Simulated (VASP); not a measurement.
The system is Fe.

```
Fe
1.0
     2.77854    0.00000    0.00000
    -1.38927    2.40628    0.00000
     0.00000    0.00000    7.56756
Fe
4
Direct
  0.00000 0.00000 0.25000
  0.00000 0.00000 0.75000
  0.33333 0.66667 0.75000
  0.66667 0.33333 0.25000
```

| Item | Value |
| --- | --- |
| Program | VASP 6.6.1 |
| Task | relaxation of cell and atoms |
| Functional | PBE |
| Potentials or basis | VASP PAW PBE potentials, release 64 (Fe) |
| Cutoff | 600 eV |
| k mesh | 9 × 9 × 2 |
| Occupations | gaussian, width 0.1 eV |
| Spin | no spin polarisation |

At the start: pressure 148.6 GPa; volume 12.65 Å³/atom.

Task: Where does the relaxation end?

Result: Over 18 steps the energy falls by 4899.9 meV/atom and the volume is 12.70 Å³/atom (+0.4 %); space group P6_3/mmc (No. 194, to 0.05 Å).

The path:
| step | energy change (eV) | largest force (eV/Å) | pressure (GPa) | volume (Å³) |
| --- | --- | --- | --- | --- |
| 1 | 0.0000 | 0.0000 | 148.60 | 50.60 |
| 2 | -0.9487 | 0.0000 | -29.84 | 172.14 |
| 3 | -13.7129 | 0.0000 | -14.94 | 96.44 |
| 4 | -14.3522 | 0.0000 | -11.32 | 89.71 |
| 5 | -14.6505 | 0.0000 | 0.92 | 78.86 |
| 6 | -14.6974 | 0.0000 | -3.80 | 82.05 |
| 7 | -14.6989 | 0.0000 | -2.89 | 81.35 |
| 8 | -14.9700 | 0.0000 | -3.78 | 77.58 |
| 9 | -16.5227 | 0.0000 | -7.05 | 66.19 |
| 10 | -18.5549 | 0.0000 | 45.17 | 42.85 |
| 11 | -18.5408 | 0.0000 | -5.05 | 56.00 |
| 12 | -19.3761 | 0.0000 | 7.73 | 49.45 |
| 13 | -19.4020 | 0.0000 | 13.00 | 48.03 |
| 14 | -19.4873 | 0.0000 | 12.46 | 47.88 |
| 15 | -19.4893 | 0.0000 | 12.59 | 47.82 |
| 16 | -19.5718 | 0.0000 | 5.99 | 49.26 |
| 17 | -19.5992 | 0.0000 | -0.50 | 50.93 |
| 18 | -19.5994 | 0.0000 | -0.04 | 50.79 |

Final structure:
```cif
data_structure
_symmetry_space_group_name_H-M 'P 1'
_symmetry_Int_Tables_number 1
_cell_length_a 3.7086
_cell_length_b 3.7086
_cell_length_c 4.2644
_cell_angle_alpha 90.000
_cell_angle_beta 90.000
_cell_angle_gamma 120.000
_cell_volume 50.79
loop_
_atom_site_label
_atom_site_type_symbol
_atom_site_fract_x
_atom_site_fract_y
_atom_site_fract_z
_atom_site_occupancy
Fe1 Fe 0.00000 0.00000 0.25000 1
Fe2 Fe 0.00000 0.00000 0.75000 1
Fe3 Fe 0.33333 0.66667 0.75000 1
Fe4 Fe 0.66667 0.33333 0.25000 1
```

Caveat: the k points lie up to 0.74 Å⁻¹ apart in the final cell; the run has no spin polarisation.

The PBE cell relaxation behind this (4 atoms in its input) took 5.3 min on one MPI rank of Intel Xeon 6975P-C (Granite Rapids). Launch command: `mpirun -np 1 vasp_std > vasp.out`. The host was shared, so the time is rough.

Checking the settings:

The output of the VASP run above holds a warning:

```
Your highest band is occupied at some k-points! Unless you are
performing a calculation for an insulator or semiconductor, without
unoccupied bands, you have included TOO FEW BANDS!! Please increase
the parameter NBANDS in file INCAR to ensure that the highest band
is unoccupied at all k-points. It is always recommended to include
a few unoccupied bands to accelerate the convergence of
molecular-dynamics runs (even for insulators or semiconductors),
since the presence of unoccupied bands improves wavefunction
prediction and helps to suppress 'band-crossings'.
```

With 20 bands the highest one wasn't always empty. A run without an empty band can't tell whether further states should be occupied, and if they should, its results are off.

The run was repeated with this line in the INCAR, all else as before:

```
NBANDS = 28
```

The warning no longer appears.

|  | first run | second run |
| --- | --- | --- |
| relaxed volume per atom (Å³) | 12.70 | 12.70 |
| relaxed length of the first cell vector (Å) | 3.709 | 3.708 |
| relaxed length of the third cell vector (Å) | 4.264 | 4.267 |

Here the values hardly move, which could only be known by checking.

Both runs used VASP 6.6.1, the later one in a build with local bug fixes. The second took 5.8 min on one core of an Intel Xeon 6975P-C, on a shared host.
